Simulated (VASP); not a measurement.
# AgCl with r2SCAN + rVV10: from relaxation to properties, part 5 of 5

Wanted: the relaxed cell of AgCl and its properties. Left out of this account: 1 further run (core levels: core levels are not valid at this level). The start is a computed cell from the Materials Project.

VASP 6.6.1; r2SCAN with rVV10; plane waves and PAW (Ag, Cl).

So far, gap on the k-mesh (eV): 1.36 in steps 2, 4 and 6. The relaxed cell has a = 5.496 Å (conventional setting).

## (8) Field gradients at the nuclei (r2SCAN + rVV10)

Field gradients probe how far the charge around each nucleus departs from cubic symmetry; LASPH keeps the non-spherical terms inside the spheres.

The input, INCAR:

```
SYSTEM = AgCl
PREC = Accurate
ENCUT = 400
EDIFF = 1E-07
NELM = 100
ISMEAR = 0
SIGMA = 0.05
LREAL = .FALSE.
ALGO = Normal
METAGGA = R2SCAN
LUSE_VDW = .TRUE.
IVDW_NL = 2
BPARAM = 11.95
CPARAM = 0.0093
LASPH = .TRUE.
NBANDS = 15
LORBIT = 11
LWAVE = .FALSE.
LCHARG = .FALSE.
KPAR = 2
LEFG = .TRUE.
```

The input, POSCAR:

```
AgCl
1.0
    0.0000000000      2.7481520757      2.7481520757
    2.7481520757      0.0000000000      2.7481520757
    2.7481520757      2.7481520757      0.0000000000
Ag Cl
1 1
Direct
    0.0000000000      0.0000000000      0.0000000000
    0.5000000000      0.5000000000      0.5000000000
```

The input, KPOINTS:

```
Automatic mesh
0
Gamma
8 8 8
0 0 0
```

The projector-augmented-wave data sets are Ag and Cl (PBE family, release 64).

Run with:

```console
> mpirun -np 2 vasp_std
```

What it wrote:

```text
[... set-up lines as in an earlier step ...]
 entering main loop
       N       E                     dE             d eps       ncg     rms          rms(c)
Total rVV10 correction in eV:      0.5284862    21.5737324
Total rVV10 correction in eV:      0.5284862    21.5737324
DAV:   1     0.596796166682E+02    0.59680E+02   -0.77275E+03   910   0.899E+02
DAV:   2    -0.301931077481E+02   -0.89873E+02   -0.83577E+02  1038   0.210E+02
DAV:   3    -0.331474635339E+02   -0.29544E+01   -0.29489E+01  1115   0.414E+01
DAV:   4    -0.331677643758E+02   -0.20301E-01   -0.20299E-01  1066   0.371E+00
DAV:   5    -0.331680567606E+02   -0.29238E-03   -0.29238E-03  1108   0.443E-01    0.707E+00
Total rVV10 correction in eV:      0.5278079    21.5737320
Total rVV10 correction in eV:      0.5278079    21.5737320
DAV:   6    -0.281635423014E+02    0.50045E+01   -0.37865E+00   884   0.211E+01    0.630E+00
Total rVV10 correction in eV:      0.5333093    21.5737320
Total rVV10 correction in eV:      0.5333093    21.5737320
DAV:   7    -0.281032587803E+02    0.60284E-01   -0.17361E-01  1010   0.445E+00    0.401E+00
Total rVV10 correction in eV:      0.5418261    21.5737320
Total rVV10 correction in eV:      0.5418261    21.5737320
DAV:   8    -0.280917163984E+02    0.11542E-01   -0.11905E-01   996   0.409E+00    0.791E-01
Total rVV10 correction in eV:      0.5439871    21.5737320
Total rVV10 correction in eV:      0.5439871    21.5737320
DAV:   9    -0.280926938796E+02   -0.97748E-03   -0.41512E-03  1073   0.723E-01    0.384E-01
Total rVV10 correction in eV:      0.5434398    21.5737320
Total rVV10 correction in eV:      0.5434398    21.5737320
DAV:  10    -0.280920663493E+02    0.62753E-03   -0.15191E-03  1052   0.442E-01    0.133E-01
Total rVV10 correction in eV:      0.5430784    21.5737320
Total rVV10 correction in eV:      0.5430784    21.5737320
DAV:  11    -0.280920145191E+02    0.51830E-04   -0.57871E-04  1045   0.203E-01    0.354E-02
Total rVV10 correction in eV:      0.5430847    21.5737320
Total rVV10 correction in eV:      0.5430847    21.5737320
DAV:  12    -0.280920151680E+02   -0.64894E-06   -0.94406E-06  1171   0.305E-02    0.244E-02
Total rVV10 correction in eV:      0.5432114    21.5737320
Total rVV10 correction in eV:      0.5432114    21.5737320
DAV:  13    -0.280920141063E+02    0.10617E-05   -0.23859E-05   975   0.535E-02    0.634E-03
Total rVV10 correction in eV:      0.5431960    21.5737320
Total rVV10 correction in eV:      0.5431960    21.5737320
DAV:  14    -0.280920137210E+02    0.38528E-06   -0.86832E-07  1059   0.108E-02    0.205E-03
Total rVV10 correction in eV:      0.5431884    21.5737320
Total rVV10 correction in eV:      0.5431884    21.5737320
DAV:  15    -0.280920135330E+02    0.18806E-06   -0.17972E-07   702   0.445E-03    0.378E-04
Total rVV10 correction in eV:      0.5431888    21.5737320
Total rVV10 correction in eV:      0.5431888    21.5737320
DAV:  16    -0.280920135303E+02    0.26703E-08   -0.66354E-09   561   0.996E-04
Total rVV10 correction in eV:      0.5431880    21.5737320
Total rVV10 correction in eV:      0.5431880    21.5737320
Total rVV10 correction in eV:      0.5431884    21.5737320
Total rVV10 correction in eV:      0.5431884    21.5737320
ion   1
     0.0000000    -0.0000000     0.0000000    -0.0000000    -0.0000000     0.0000000
     0.0000553    -0.0000000     0.0000000    -0.0000000    -0.0000000     0.0000000
     0.0000762    -0.0000000     0.0000000    -0.0000000    -0.0000000     0.0000000
     0.0001049    -0.0000000     0.0000000    -0.0000000    -0.0000000     0.0000000
     0.0001445    -0.0000000     0.0000000    -0.0000000    -0.0000000     0.0000000

     0.0000000    -0.0000000     0.0000000    -0.0000000    -0.0000000     0.0000000
     0.0000553    -0.0000000     0.0000000    -0.0000000    -0.0000000     0.0000000
     0.0000762    -0.0000000     0.0000000    -0.0000000    -0.0000000     0.0000000
     0.0001049    -0.0000000     0.0000000    -0.0000000    -0.0000000     0.0000000
     0.0001445    -0.0000000     0.0000000    -0.0000000    -0.0000000     0.0000000

ion   2
     0.0000000     0.0000000     0.0000000    -0.0000000    -0.0000000     0.0000000
     0.0000382     0.0000000     0.0000000    -0.0000000    -0.0000000     0.0000000
     0.0000526     0.0000000     0.0000000    -0.0000000    -0.0000000     0.0000000
     0.0000724     0.0000000     0.0000000    -0.0000000    -0.0000000     0.0000000
     0.0000997     0.0000000     0.0000000    -0.0000000    -0.0000000     0.0000000

     0.0000000     0.0000000     0.0000000    -0.0000000    -0.0000000     0.0000000
     0.0000382     0.0000000     0.0000000    -0.0000000    -0.0000000     0.0000000
     0.0000526     0.0000000     0.0000000    -0.0000000    -0.0000000     0.0000000
     0.0000724     0.0000000     0.0000000    -0.0000000    -0.0000000     0.0000000
     0.0000997     0.0000000     0.0000000    -0.0000000    -0.0000000     0.0000000

   1 F= -.28092014E+02 E0= -.28092014E+02  d E =-.361009E-18
```

Wall time 46 s (2 MPI ranks of Intel Xeon 6975P-C (Granite Rapids), shared host); peak memory 0.51 GiB; 90 s of CPU time.

OUTCAR, selected parts (step 8):

```text
   NELECT =      18.0000    total number of electrons

 E-fermi :   4.1812

 k-point     1 :       0.0000    0.0000    0.0000
  band No.  band energies     occupation
    ...
      5       1.3354      2.00000
      6       1.3354      2.00000
      7       1.3354      2.00000
      8       1.3887      2.00000
      9       1.3887      2.00000
     10       5.2501      0.00000
     11      15.1688      0.00000
     12      15.1688      0.00000
     13      15.1688      0.00000
     14      16.4987      0.00000
    ...

  Total       -0.0158062     -0.0158062     -0.0158062      0.0000000      0.0000000      0.0000000
  in kB       -0.6100795     -0.6100795     -0.6100795      0.0000000      0.0000000      0.0000000
  external PRESSURE =      -0.6100795 kB  Pullay stress =       0.0000000 kB

 POSITION                                       TOTAL-FORCE (eV/Angst)
 -----------------------------------------------------------------------------------
      0.00000      0.00000      0.00000        -0.000000     -0.000000     -0.000000
      2.74815      2.74815      2.74815         0.000000      0.000000      0.000000
 -----------------------------------------------------------------------------------
    total drift:                                0.000000      0.000000      0.000000

  FREE ENERGIE OF THE ION-ELECTRON SYSTEM (eV)
  ---------------------------------------------------
  free  energy   TOTEN  =       -28.0920135303 eV

  energy  without entropy=      -28.0920135303  energy(sigma->0) =      -28.09201353

 Electric field gradients after diagonalization (V/A^2)
 (convention: |V_zz| > |V_xx| > |V_yy|)
----------------------------------------------------------------------
 ion       V_xx      V_yy      V_zz     asymmetry (V_yy - V_xx)/ V_zz
----------------------------------------------------------------------
   1      -0.000    -0.000     0.000       0.000
   2      -0.001    -0.001     0.001       0.000
----------------------------------------------------------------------

[... 9 parts as in an earlier step ...]

[... 8 further parts left out ...]
```

This step gave:

* SCF cycles: 16
* bands: 15
* irreducible k-points: 29
* Fermi energy: 4.181 eV
* pressure: -0.06101 GPa
* least direct gap at k: 0.125, 0, 0
* gap on the k-mesh: 1.364 eV
* least direct gap on the k-mesh: 3.747 eV

Electric field gradients, by row:

```csv
atom,Vxx (V/Å²),Vyy (V/Å²),Vzz (V/Å²),asymmetry
Ag1,0,0,0,-
Cl2,-0.001,-0.001,0.001,-
```

All gradients vanish within the noise.

The run ends at a pressure of -0.06 GPa.

## (9) Self-consistent run (r2SCAN + rVV10), changed input

A single point gives energy, forces and stress at these settings. Some settings are moved from the usual, to see what they do.

INCAR, as its differences from that of step 8:

```diff
@@ -3,3 +3,3 @@
 ENCUT = 400
-EDIFF = 1E-07
+EDIFF = 1E-05
 NELM = 100
@@ -20,2 +20,2 @@
 KPAR = 2
-LEFG = .TRUE.
+ISIF = 2
```

POSCAR is that of step 8.

KPOINTS is that of step 8.

Run with:

```console
> mpirun -np 2 vasp_std
```

What it wrote:

```text
[... set-up lines as in an earlier step ...]
 entering main loop
       N       E                     dE             d eps       ncg     rms          rms(c)
Total rVV10 correction in eV:      0.5284862    21.5737324
Total rVV10 correction in eV:      0.5284862    21.5737324
[... 5 cycles as in an earlier step ...]
Total rVV10 correction in eV:      0.5278079    21.5737320
Total rVV10 correction in eV:      0.5278079    21.5737320
[... 1 cycle as in an earlier step ...]
Total rVV10 correction in eV:      0.5333093    21.5737320
Total rVV10 correction in eV:      0.5333093    21.5737320
[... 1 cycle as in an earlier step ...]
Total rVV10 correction in eV:      0.5418261    21.5737320
Total rVV10 correction in eV:      0.5418261    21.5737320
[... 1 cycle as in an earlier step ...]
Total rVV10 correction in eV:      0.5439871    21.5737320
Total rVV10 correction in eV:      0.5439871    21.5737320
[... 1 cycle as in an earlier step ...]
Total rVV10 correction in eV:      0.5434398    21.5737320
Total rVV10 correction in eV:      0.5434398    21.5737320
[... 1 cycle as in an earlier step ...]
Total rVV10 correction in eV:      0.5430784    21.5737320
Total rVV10 correction in eV:      0.5430784    21.5737320
[... 1 cycle as in an earlier step ...]
Total rVV10 correction in eV:      0.5430847    21.5737320
Total rVV10 correction in eV:      0.5430847    21.5737320
DAV:  12    -0.280920151254E+02   -0.60632E-06   -0.90144E-06   924   0.305E-02
Total rVV10 correction in eV:      0.5432670    21.5737320
Total rVV10 correction in eV:      0.5432670    21.5737320
Total rVV10 correction in eV:      0.5432083    21.5737320
Total rVV10 correction in eV:      0.5432083    21.5737320
   1 F= -.28092015E+02 E0= -.28092015E+02  d E =-.233932E-18
```

Wall time 34 s (2 MPI ranks); peak memory 0.49 GiB.

Parts of OUTCAR (step 9):

```text
   NELECT =      18.0000    total number of electrons

 E-fermi :   4.1799

 k-point     1 :       0.0000    0.0000    0.0000
  band No.  band energies     occupation
    ...
      5       1.3320      2.00000
      6       1.3320      2.00000
      7       1.3320      2.00000
      8       1.3852      2.00000
      9       1.3852      2.00000
     10       5.2489      0.00000
     11      15.1683      0.00000
     12      15.1683      0.00000
     13      15.1683      0.00000
     14      16.4990      0.00000
    ...

  Total        0.0453199      0.0453199      0.0453199      0.0000000      0.0000000      0.0000000
  in kB        1.7492294      1.7492294      1.7492294      0.0000000      0.0000000      0.0000000
  external PRESSURE =       1.7492294 kB  Pullay stress =       0.0000000 kB

 POSITION                                       TOTAL-FORCE (eV/Angst)
 -----------------------------------------------------------------------------------
      0.00000      0.00000      0.00000         0.000000     -0.000000     -0.000000
      2.74815      2.74815      2.74815        -0.000000      0.000000      0.000000
 -----------------------------------------------------------------------------------
    total drift:                                0.000000      0.000000      0.000000

  FREE ENERGIE OF THE ION-ELECTRON SYSTEM (eV)
  ---------------------------------------------------
  free  energy   TOTEN  =       -28.0920151254 eV

  energy  without entropy=      -28.0920151254  energy(sigma->0) =      -28.09201513

[... 8 parts as in an earlier step ...]

[... 9 further parts left out ...]
```

This step gave:

```
SCF cycles                     : 12
Fermi energy                   : 4.180 eV
pressure                       : 0.1749 GPa
gap on the k-mesh              : 1.365 eV
least direct gap on the k-mesh : 3.749 eV
```

Against the sound run “Density, ELF and potential (r2SCAN + rVV10)”, the energy at zero smearing moves by -0.0 meV an atom, the pressure by +0.26 GPa and the gap by +0.00 eV.

## (10) Results

| Item | Value |
| --- | --- |
| relaxed volume | 20.75 Å³/atom |
| relaxed conventional cell a, b, c | 5.496, 5.496, 5.496 Å |
| space group after relaxing, within 0.02 Å | Fm-3m (No. 225) |
| band gap | 1.36 eV, indirect (least direct gap of that run 3.57 eV) |
| gap among the points of the DOS mesh alone, an upper bound | 1.36 eV |
| electronic dielectric constant, mean | 4.65 |
| largest field gradient Vzz | zero within the noise on all sites |

With r2SCAN + rVV10, AgCl relaxes to 20.75 Å³/atom in space group Fm-3m (held by the symmetry of the run) and has an indirect gap of 1.36 eV. Bands along the symmetry lines (r2SCAN + rVV10): On this path the gap is indirect, 1.36 eV, with the valence top at L and the conduction bottom at Γ. The least direct gap is 3.57 eV. Dielectric tensor and Born charges (r2SCAN + rVV10): The electronic dielectric tensor with local fields is isotropic, 4.65. Dielectric tensor and Born charges (r2SCAN + rVV10): Mean Born effective charge: Ag1 1.51, Cl2 -1.51 e. Semilocal functionals usually underestimate gaps. Spin-orbit coupling is left out; it would split some degenerate bands. No search among competing phases was made, and a listed structure need not be the one stable at ambient conditions. All values are for a static lattice at zero temperature.

## A fault in the set-up: the field's strength, and how tightly its response was converged

The run discussed here is shown in an earlier part, not in this one.

The log of the dielectric run of AgCl at r2SCAN with rVV10 has this warning:

```text
 -----------------------------------------------------------------------------
|                                                                             |
|           W    W    AA    RRRRR   N    N  II  N    N   GGGG   !!!           |
|           W    W   A  A   R    R  NN   N  II  NN   N  G    G  !!!           |
|           W    W  A    A  R    R  N N  N  II  N N  N  G       !!!           |
|           W WW W  AAAAAA  RRRRR   N  N N  II  N  N N  G  GGG   !            |
|           WW  WW  A    A  R   R   N   NN  II  N   NN  G    G                |
|           W    W  A    A  R    R  N    N  II  N    N   GGGG   !!!           |
|                                                                             |
|     One or more components of EFIELD_PEAD are too large for comfort. In     |
|     all probability, you are too near to the onset of Zener tunneling.      |
|                                                                             |
|          e |E dot A_1| =  0.00000 > 1/10, E_g/N_1 =  0.02063                |
|          e |E dot A_2| =  0.02748 > 1/10, E_g/N_2 =  0.02063                |
|          e |E dot A_3| =  0.02748 > 1/10, E_g/N_3 =  0.02063                |
|                                                                             |
|     Possible SOLUTIONS:                                                     |
|      ) Choose a smaller electric field.                                     |
|      ) Use a less dense grid of k-points.                                   |
|                                                                             |
 -----------------------------------------------------------------------------
```

A finite field only has a stable state while its potential drop over the cells that the k mesh samples stays well below the gap. This field is past VASP's margin for that.

The rerun applies a weaker field. A weak field changes the energy so little that EDIFF has to be far tighter too. Changes to INCAR:

```diff
-EDIFF = 1E-07
+EDIFF = 1E-11
-NELM = 100
+NELM = 500
+EFIELD_PEAD = 0.002 0.002 0.002
```

The runs of the test:

| run | field (eV/Å) | ε∞ xx | Born charge xx of the first Ag (e) | Born charge xx of the first Cl (e) | wall time |
| --- | --- | --- | --- | --- | --- |
| first run | 0.01 | 4.652 | 1.514 | -1.514 | 9 min |
| tighter thresholds | 0.01 | 4.628 | 1.391 | -1.391 | 59 min |
| test | 0.004 | 4.628 | 1.391 | -1.391 | 47 min |
| rerun | 0.002 | 4.627 | 1.391 | -1.391 | 43 min |

The last two rows agree within 0.001 in ε∞ and 0.001 e, so these results are converged in this setting to about that. The warning on the field is gone from the rerun's log. The first run was on 2 MPI ranks of Intel Xeon 6975P-C (Granite Rapids), shared host. The new runs used another build of VASP 6.6.1, on 4 MPI ranks of AMD EPYC (Zen 4) in a virtual machine, shared host.

The Born charge xx of the first Ag goes from 1.514 to 1.391 e (-8.1 %) and the Born charge xx of the first Cl goes from -1.514 to -1.391 e (-8.1 %). The second row already has most of that change, so it comes mainly from how the first run was converged. The new values replace the first ones. The other numbers above are still those of the first settings.

[Lines on the potential files, build, host, timing and source positions are cut from VASP's logs without a mark.]

[Logs are printed without paths, hosts, clocks, repeated set-up lines and the standing remarks that a program may print on its own settings, such as how far it seeks lower states.]

[Hosts, paths, dates, database ids (printed as entryN), source tags and the programs' standing remarks are cut or masked in the printed files.]
